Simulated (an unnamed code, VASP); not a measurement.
# Bi2Te3 (Tellurobismuthite): VASP beside the unnamed code, part 2 of 2

Wanted: the spread between two codes on one cell, functional and k mesh.

VASP 6.6.1 and the unnamed code.

So far: Starting point; the unnamed code: G0W0 gap, PBE.

## 3. VASP: G0W0 gap, PBE

Level of this step: G0W0 on PBE; plane waves and PAW (Bi_d_GW, Te_GW) (VASP).

The same cell, functional and mesh now go to VASP, with its own data sets and cutoff.

Lines of VASP's logs that name or quote its potential files are left out.

The run reads the wave functions of an earlier VASP run, which isn't shown here.

INCAR reads:

```
SYSTEM = Bi2Te3
PREC = Accurate
ENCUT = 300
ISMEAR = 0
SIGMA = 0.01
LREAL = .FALSE.
GGA = PE
NBANDS = 392
ALGO = EVGW0
NELMGW = 1
ENCUTGW = 100
NOMEGA = 48
PRECFOCK = Fast
NBANDSGW = 40
LWAVE = .TRUE.
LCHARG = .FALSE.
```

POSCAR reads:

```
Bi2Te3
1.0
    2.1930000000      1.2661291403     10.1656666667
   -2.1930000000      1.2661291403     10.1656666667
    0.0000000000     -2.5322582807     10.1656666667
Bi Te
2 3
Direct
    0.4000000000      0.4000000000      0.4000000000
    0.6000000000      0.6000000000      0.6000000000
    0.0000000000      0.0000000000      0.0000000000
    0.2095000000      0.2095000000      0.2095000000
    0.7905000000      0.7905000000      0.7905000000
```

KPOINTS reads:

```
Automatic mesh
0
Gamma
4 4 4
0 0 0
```

The projector-augmented-wave data sets are Bi_d_GW and Te_GW (PBE family, release 64).

The run is started by

```
> mpirun -np 8 vasp_std
```

Numbers of over 12 decimals in the logs are rounded to 6 here.

Output:

```text
[banner, memory and clock lines left out]
running    8 mpi-ranks, on    1 nodes
 distrk:  each k-point on    8 cores,    1 groups
 distr:  one band on    1 cores,    8 groups

 POSCAR found type information on POSCAR BiTe
 POSCAR found :  2 types and       5 ions
|                                                                             |
|           W    W    AA    RRRRR   N    N  II  N    N   GGGG   !!!           |
|           W    W   A  A   R    R  NN   N  II  NN   N  G    G  !!!           |
|           W    W  A    A  R    R  N N  N  II  N N  N  G       !!!           |
|           W WW W  AAAAAA  RRRRR   N  N N  II  N  N N  G  GGG   !            |
|           WW  WW  A    A  R   R   N   NN  II  N   NN  G    G                |
|           W    W  A    A  R    R  N    N  II  N    N   GGGG   !!!           |
|                                                                             |
|     For optimal performance we recommend to set                             |
|       NCORE = 2 up to number-of-cores-per-socket                            |
|     NCORE specifies how many cores store one orbital (NPAR=cpu/NCORE).      |
|     This setting can greatly improve the performance of VASP for DFT.       |
|     The default, NCORE=1 might be grossly inefficient on modern             |
|     multi-core architectures or massively parallel machines. Do your [...]  |
|     Unfortunately you need to use the default for GW and RPA                |
|     calculations (for HF NCORE is supported but not extensively tested      |
|     yet).                                                                   |
|                                                                             |

|                                                                             |
|           W    W    AA    RRRRR   N    N  II  N    N   GGGG   !!!           |
|           W    W   A  A   R    R  NN   N  II  NN   N  G    G  !!!           |
|           W    W  A    A  R    R  N N  N  II  N N  N  G       !!!           |
|           W WW W  AAAAAA  RRRRR   N  N N  II  N  N N  G  GGG   !            |
|           WW  WW  A    A  R   R   N   NN  II  N   NN  G    G                |
|           W    W  A    A  R    R  N    N  II  N    N   GGGG   !!!           |
|                                                                             |
|     The default for ENCUTGWSOFT is different in this version of VASP.       |
|     please manually set ENCUTGWSOFT =100 in the INCAR file.                 |
|                                                                             |

 LDA part: xc-table for (Slater+PW92), standard interpolation
 found WAVECAR, reading the header
 POSCAR, INCAR and KPOINTS ok, starting setup
 FFT: planning ... GRIDC
 FFT: planning ... GRID_SOFT
 FFT: planning ... GRID
 reading WAVECAR
 the WAVECAR file was read successfully
 initial charge from wavefunction

 The Fermi energy was updated, please check that it is located mid-gap
 values below the HOMO (VB) or above the LUMO (CB) will cause erroneous energies
 E-fermi :   4.9651

 calculate exact exchange contribution
 the WAVEDER file was read successfully
|                                                                             |
|           W    W    AA    RRRRR   N    N  II  N    N   GGGG   !!!           |
|           W    W   A  A   R    R  NN   N  II  NN   N  G    G  !!!           |
|           W    W  A    A  R    R  N N  N  II  N N  N  G       !!!           |
|           W WW W  AAAAAA  RRRRR   N  N N  II  N  N N  G  GGG   !            |
|           WW  WW  A    A  R   R   N   NN  II  N   NN  G    G                |
|           W    W  A    A  R    R  N    N  II  N    N   GGGG   !!!           |
|                                                                             |
|     Automatic setting of frequency mesh for GW failed. Frequency mesh       |
|     properly not suitable for determining QP energies. Consider             |
|     increasing number of kpoints.                                           |
|                                                                             |

energies w=
    0.000    0.000    2.166    0.000    4.324    0.000    6.466    0.000
    8.586    0.000   10.679    0.000   12.740    0.000   14.767    0.000
   16.758    0.000   18.715    0.000   20.637    0.000   22.529    0.000
   24.392    0.000   26.231    0.000   28.052    0.000   29.858    0.000
   31.656    0.000   33.451    0.000   35.252    0.000   37.063    0.000
   38.894    0.000   40.752    0.000   42.647    0.000   44.587    0.000
   46.585    0.000   48.651    0.000   50.801    0.000   53.050    0.000
   55.416    0.000   57.920    0.000   60.588    0.000   63.449    0.000
   66.540    0.000   69.905    0.000   73.596    0.000   77.682    0.000
   82.248    0.000   87.401    0.000   93.284    0.000  100.086    0.000
  108.059    0.000  117.559    0.000  129.088    0.000  143.394    0.000
  161.626    0.000  185.653    0.000  218.734    0.000  267.088    0.000
 responsefunction array rank=     408
 LDA part: xc-table for (Slater+PW92), standard interpolation

 allocating   6 responsefunctions rank=   408
 shmem allocating  48 responsefunctions rank=   408
 response function shared by NCSHMEM nodes    1
 Doing            6  frequencies on each core in blocks of           48
NQ=   1    0.0000    0.0000    0.0000,
|.........|.........|.........|.........|.........|.........|.........|.........
 performed       1625000 updates of chi_q(r,r)
 total number of BLAS operations       1968.05 Gflops
NQ=   2    0.2500    0.0000    0.0000,
|.........|.........|.........|.........|.........|.........|.........|.........
 performed       4411000 updates of chi_q(r,r)
 total number of BLAS operations       5306.16 Gflops
NQ=   3    0.5000    0.0000    0.0000,
|.........|.........|.........|.........|.........|.........|.........|.........
 performed       6507000 updates of chi_q(r,r)
 total number of BLAS operations       7753.17 Gflops
NQ=   4    0.2500    0.2500    0.0000,
|.........|.........|.........|.........|.........|.........|.........|.........
 performed       9293000 updates of chi_q(r,r)
 total number of BLAS operations      11160.64 Gflops
NQ=   5    0.5000    0.2500    0.0000,
|.........|.........|.........|.........|.........|.........|.........|.........
 performed      12518000 updates of chi_q(r,r)
 total number of BLAS operations      14925.58 Gflops
NQ=   6   -0.2500    0.2500    0.0000,
|.........|.........|.........|.........|.........|.........|.........|.........
 performed      15272000 updates of chi_q(r,r)
 total number of BLAS operations      18175.14 Gflops
NQ=   7    0.5000    0.5000    0.0000,
|.........|.........|.........|.........|.........|.........|.........|.........
 performed      17368000 updates of chi_q(r,r)
 total number of BLAS operations      20571.17 Gflops
NQ=   8    0.2500    0.2500    0.2500,
|.........|.........|.........|.........|.........|.........|.........|.........
 performed      19307000 updates of chi_q(r,r)
 total number of BLAS operations      22991.84 Gflops
NQ=   9    0.5000    0.2500    0.2500,
|.........|.........|.........|.........|.........|.........|.........|.........
 performed      22093000 updates of chi_q(r,r)
 total number of BLAS operations      26399.31 Gflops
NQ=  10   -0.2500    0.2500    0.2500,
|.........|.........|.........|.........|.........|.........|.........|.........
 performed      24879000 updates of chi_q(r,r)
 total number of BLAS operations      29583.96 Gflops
NQ=  11    0.5000    0.5000    0.2500,
|.........|.........|.........|.........|.........|.........|.........|.........
 performed      27665000 updates of chi_q(r,r)
 total number of BLAS operations      32887.65 Gflops
NQ=  12   -0.2500    0.5000    0.2500,
|.........|.........|.........|.........|.........|.........|.........|.........
 performed      30701000 updates of chi_q(r,r)
 total number of BLAS operations      36432.94 Gflops
NQ=  13    0.5000    0.5000    0.5000,
|.........|.........|.........|.........|.........|.........|.........|.........
 performed      32326000 updates of chi_q(r,r)
 total number of BLAS operations      38576.77 Gflops
 resolving degeneracies of screened two electron integrals

 calculate QP shifts <psi_nk| G(iteration)W_0 |psi_nk>: iteration 1
 writing wavefunctions
 entering main loop
```

OUTCAR, selected parts (step 3):

```text
ion  position               nearest neighbor table
   1  0.400  0.400  0.400-   5 3.07   5 3.07   5 3.07   3 3.25   3 3.25   3 3.25
   2  0.600  0.600  0.600-   4 3.07   4 3.07   4 3.07   3 3.25   3 3.25   3 3.25
   3  0.000  0.000  0.000-   2 3.25   1 3.25   2 3.25   2 3.25   1 3.25   1 3.25
   4  0.209  0.209  0.209-   2 3.07   2 3.07   2 3.07   5 3.64   5 3.64   5 3.64
   5  0.791  0.791  0.791-   1 3.07   1 3.07   1 3.07   4 3.64   4 3.64   4 3.64

  LATTYP: Found a trigonal (rhomboedric) cell.
 ALAT       =    10.4763118882
 COS(alpha) =     0.9123624111

 Subroutine GETGRP returns: Found 12 space group operations
 (whereof 12 operations were pure point group operations)

The static configuration has the point symmetry D_3d.

 Found     13 irreducible k-points:

   k-points           NKPTS =     13   k-points in BZ     NKDIM =     64   number of bands    NBANDS=    392

   dimension x,y,z NGX =    60 NGY =   60 NGZ =   60
   dimension x,y,z NGXF=   120 NGYF=  120 NGZF=  120

   ENCUT  =  300.0 eV  22.05 Ry    4.70 a.u.  14.80 14.80 14.80*2*pi/ulx,y,z

   NELECT =      52.0000    total number of electrons

  energy-cutoff  :      300.00
  volume of cell :      169.36
      direct lattice vectors                 reciprocal lattice vectors
     2.193000000  1.266129140 10.165666667     0.227998176  0.131634808  0.032790111
    -2.193000000  1.266129140 10.165666667    -0.227998176  0.131634808  0.032790111
     0.000000000 -2.532258281 10.165666667     0.000000000 -0.263269617  0.032790111

 k-points in reciprocal lattice and weights: Automatic mesh
   0.00000000  0.00000000  0.00000000       0.016
   0.25000000  0.00000000  0.00000000       0.094
   0.50000000  0.00000000  0.00000000       0.047
   0.25000000  0.25000000  0.00000000       0.094
   0.50000000  0.25000000  0.00000000       0.188
  -0.25000000  0.25000000  0.00000000       0.094
   0.50000000  0.50000000  0.00000000       0.047
   0.25000000  0.25000000  0.25000000       0.031
   0.50000000  0.25000000  0.25000000       0.094
  -0.25000000  0.25000000  0.25000000       0.094
   0.50000000  0.50000000  0.25000000       0.094
  -0.25000000  0.50000000  0.25000000       0.094
   0.50000000  0.50000000  0.50000000       0.016

 E-fermi :   4.9651

 QP shifts <psi_nk| G(iteration)W_0 |psi_nk>: iteration 1
 for sc-GW calculations column KS-energies equals QP-energies in previous step
 and V_xc(KS)=  KS-energies - (<T + V_ion + V_H > + <T+V_H+V_ion>^1  + <V_x>^1)
 k-point   1 :       0.0000    0.0000    0.0000
  band No.  KS-energies  QP-energies   sigma(KS)   V_xc(KS)     V^pw_x(r,r')   Z            occupation Imag(sigma)
    ...
     23       3.1095       2.3808     -11.6126     -10.7246     -12.6405       0.8206       2.0000       0.5635
     24       3.9562       3.3338     -11.3985     -10.6383     -12.0816       0.8187       2.0000       0.4429
     25       3.9562       3.3338     -11.3985     -10.6383     -12.0816       0.8187       2.0000       0.4429
     26       4.8224       4.4824     -11.2978     -10.8845     -11.1643       0.8227       2.0000       0.2353
     27       5.1079       5.4909      -9.6701     -10.1302      -7.3518       0.8324       0.0000      -0.3778
     28       5.4665       5.8279     -10.0337     -10.4702      -7.6165       0.8281       0.0000      -0.4278
     29       5.4665       5.8279     -10.0337     -10.4702      -7.6165       0.8281       0.0000      -0.4278
     30       6.7809       7.3314      -9.5889     -10.2519      -6.5203       0.8303       0.0000      -0.6147
    ...

 k-point   2 :       0.2500    0.0000    0.0000
  band No.  KS-energies  QP-energies   sigma(KS)   V_xc(KS)     V^pw_x(r,r')   Z            occupation Imag(sigma)
    ...
     23       2.7954       2.1458     -11.1071     -10.3198     -11.8790       0.8251       2.0000       0.5192
     24       3.8408       3.2089     -11.4730     -10.7013     -12.2282       0.8189       2.0000       0.4675
     25       3.9465       3.4600     -11.2881     -10.6956     -11.6419       0.8210       2.0000       0.3602
     26       4.2019       3.7182     -11.3715     -10.7831     -11.6700       0.8221       2.0000       0.3611
     27       5.8327       6.2437      -9.8330     -10.3286      -7.3416       0.8293       0.0000      -0.4436
     28       6.2396       6.7122     -10.1094     -10.6791      -7.4775       0.8295       0.0000      -0.4870
     29       6.2797       6.7445     -10.0576     -10.6185      -7.4008       0.8288       0.0000      -0.5100
     30       7.3284       7.9455      -9.9159     -10.6586      -6.8183       0.8309       0.0000      -0.6376
    ...

 k-point   3 :       0.5000    0.0000    0.0000
  band No.  KS-energies  QP-energies   sigma(KS)   V_xc(KS)     V^pw_x(r,r')   Z            occupation Imag(sigma)
    ...
     23       1.9080       1.0028     -11.3993     -10.2998     -12.7923       0.8232       2.0000       0.7130
     24       2.4072       1.5894     -10.8924      -9.8986     -12.0151       0.8229       2.0000       0.6336
     25       3.9066       3.2794     -11.3907     -10.6255     -12.0679       0.8197       2.0000       0.4432
     26       4.3120       3.8540     -11.2986     -10.7411     -11.4755       0.8215       2.0000       0.3214
     27       5.3896       5.7815      -9.6689     -10.1407      -7.2384       0.8307       0.0000      -0.4161
     28       5.8745       6.2627      -9.9262     -10.3945      -7.4539       0.8289       0.0000      -0.4491
     29       7.5650       8.2005     -10.0498     -10.8153      -6.9802       0.8302       0.0000      -0.6538
     30       7.5996       8.1082      -8.7004      -9.3099      -5.4349       0.8343       0.0000      -0.6732
    ...

 k-point   4 :       0.2500    0.2500    0.0000
  band No.  KS-energies  QP-energies   sigma(KS)   V_xc(KS)     V^pw_x(r,r')   Z            occupation Imag(sigma)
    ...
     23       3.0100       2.3909     -11.1534     -10.4013     -11.8716       0.8232       2.0000       0.4900
     24       3.4635       2.9190     -11.2104     -10.5503     -11.7412       0.8249       2.0000       0.4273
     25       3.5388       2.8533     -11.2953     -10.4585     -12.2021       0.8191       2.0000       0.5206
     26       3.5427       2.9461     -11.0719     -10.3473     -11.6537       0.8234       2.0000       0.4558
     27       6.3702       6.8603      -9.9544     -10.5454      -7.1741       0.8294       0.0000      -0.5284
     28       6.5478       7.0422     -10.3096     -10.9065      -7.6257       0.8283       0.0000      -0.5266
     29       6.8001       7.3517     -10.3827     -11.0475      -7.6102       0.8297       0.0000      -0.5427
     30       7.2108       7.8172     -10.1087     -10.8397      -7.0719       0.8296       0.0000      -0.6379
    ...

[... 4 further parts left out ...]
```

## 4. Differences

Known differences besides the potentials themselves: the two programs' PAW sets differ in cores and partial waves; the data sets hold 78 valence electrons in the unnamed code (default PAW (the set named soft_2) files) and 52 in VASP; the cutoff is 420 eV in the unnamed code and 300 eV in VASP; VASP leaves aspherical gradient terms in its spheres out (LASPH is not set), the unnamed code keeps them; the unnamed code integrates over frequency by contour deformation, VASP on a grid of NOMEGA points. Total energies have different zeros and are not compared.

Both answers:

```
                 quantity  unnamed  VASP  difference
G0W0 gap on the mesh (eV)    0.47  1.01       -0.54
    PBE gap under it (eV)    0.30  0.29       +0.01
```

VASP's log warns that its frequency grid doesn't suit quasiparticle energies on this mesh.

## 5. Other set-ups

Further runs change the set-up of one program: the unnamed code's method, potentials or start, or VASP's data sets, cutoff or form of LDA. The table gives the unnamed code less VASP for each quantity, since a change that brings one quantity closer may part another.

| run | G0W0 gap on the mesh (eV) | PBE gap under it (eV) |
| --- | --- | --- |
| as above | -0.54 | 0.012 |
| unnamed code's larger PAW set (cutoff 600 eV) | -0.55 | 0.014 |
| norm-conserving potentials (cutoff 1120 eV) | -0.55 | 0.0044 |

Wall times of the further runs, in the table's order: the unnamed code 22 min and the unnamed code 34 min, on 4 threads of Arm Neoverse V1, shared host.

## 6. Outcome

| Quantity | Value |
| --- | --- |
| difference in G0W0 gap on the mesh (G0W0 gap, PBE) | -0.54 eV |

What this shows: The difference in G0W0 gap on the mesh is -0.54 eV (G0W0 gap, PBE), beyond the 0.15 eV picked in this series as the mark of a large difference. G0W0 gap, PBE, norm-conserving potentials (cutoff 1120 eV): the difference in PBE gap under it goes from 0.012 to 0.0044 eV. How closely two codes agree says nothing of how well the functional describes the real material.

## Rerun on a finer frequency grid

The log of VASP's run of step 3 flags a fault:

```text
 -----------------------------------------------------------------------------
|                                                                             |
|           W    W    AA    RRRRR   N    N  II  N    N   GGGG   !!!           |
|           W    W   A  A   R    R  NN   N  II  NN   N  G    G  !!!           |
|           W    W  A    A  R    R  N N  N  II  N N  N  G       !!!           |
|           W WW W  AAAAAA  RRRRR   N  N N  II  N  N N  G  GGG   !            |
|           WW  WW  A    A  R   R   N   NN  II  N   NN  G    G                |
|           W    W  A    A  R    R  N    N  II  N    N   GGGG   !!!           |
|                                                                             |
|     Automatic setting of frequency mesh for GW failed. Frequency mesh       |
|     properly not suitable for determining QP energies. Consider             |
|     increasing number of kpoints.                                           |
|                                                                             |
 -----------------------------------------------------------------------------
```

With NOMEGA = 48 and the range left to VASP, the grid reaches 267 eV, and near 10 eV its points lie 2.09 eV apart. Its first step, 2.17 eV, is too large beside a starting gap of 0.29 eV. The warning suggests more k points, but the grid itself can be refined on the same mesh. Unless CSHIFT is set, fewer frequencies also mean a wider broadening of the response, and a wide broadening shifts the quasiparticle levels.

The rerun takes more frequencies, sets the end of the grid's dense part (OMEGAMAX), and fixes CSHIFT so that grid and broadening can be tested one at a time. After a fresh ground state and empty bands, the GW step runs with these changes:

```diff
-NOMEGA = 48
+NOMEGA = 384
+MAXMEM = 1400
+OMEGAMAX = 30
+CSHIFT = 0.2
```

MAXMEM only caps each rank's memory. Started by `mpirun -np 28 vasp_std`, it gives these band edges in OUTCAR:

```text
 k-point   1 :       0.0000    0.0000    0.0000
  band No.  KS-energies  QP-energies   sigma(KS)   V_xc(KS)     V^pw_x(r,r')   Z            occupation Imag(sigma)
    ...
     26       4.8224       4.6557     -11.1078     -10.8845     -11.1643       0.7467       2.0000       0.0181
     27       5.1079       5.1534     -10.0706     -10.1302      -7.3518       0.7629       0.0000      -0.0309
```

One finer run alone wouldn't show convergence, so it is part of a series:

| run | NOMEGA | OMEGAMAX (eV) | CSHIFT (eV) | spacing near 10 eV (eV) | grid warning | gap (eV) |
| --- | --- | --- | --- | --- | --- | --- |
| first run | 48 | default | default | 2.09 | yes | 1.008 |
| the same again | 48 | default | default | 2.09 | yes | 1.008 |
| test | 192 | 30 | 0.4 | 0.12 | yes | 0.511 |
| test | 192 | 30 | 0.2 | 0.12 | yes | 0.498 |
| rerun | 384 | 30 | 0.2 | 0.11 | no | 0.498 |

Doubling the grid from 192 to 384 points moves the gap by 1 meV, and the warning is gone. By the logs the larger grid is hardly any finer near 10 eV, so it doesn't test the spacing there. Halving the broadening from 0.4 to 0.2 eV moves it by 13 meV. Apart from that spacing, the rerun is converged in the frequency integration to about 0.02 eV. Differences are taken before rounding. The first run was on 8 MPI ranks of AMD EPYC 7R43 (Zen 3), shared host. The new runs used another build of VASP 6.6.1, on 28 MPI ranks of AMD EPYC (Zen 4) in a virtual machine, shared host.

The quasiparticle gap on this mesh is 0.50 eV, not 1.01 eV: the first grid put it 0.51 eV (103 %) too high. The GW correction to the starting gap is +0.21 eV in place of +0.72 eV. Any other number that rests on VASP's first quasiparticle levels is still that of the coarse grid. The reruns keep the bands, response cutoff and k mesh of the first, so they say nothing about convergence in those.

Beside the unnamed code, whose run is unchanged:

| quantity (eV) | unnamed code | VASP, first | VASP, rerun | difference, first | difference, rerun |
| --- | --- | --- | --- | --- | --- |
| G0W0 gap | 0.47 | 1.01 | 0.50 | -0.54 | -0.03 |

The two programs' G0W0 gaps were 0.54 eV apart, and now are 0.03 eV apart. Most of the first difference came from VASP's frequency grid.

[Lines on the potential files, build, host, timing and source positions are cut from VASP's logs without a mark.]

[Logs are printed without paths, hosts, clocks, repeated set-up lines and the standing remarks that a program may print on its own settings, such as how far it seeks lower states.]

[Hosts, paths, dates, database ids (printed as entryN), source tags and the programs' standing remarks are cut or masked in the printed files.]
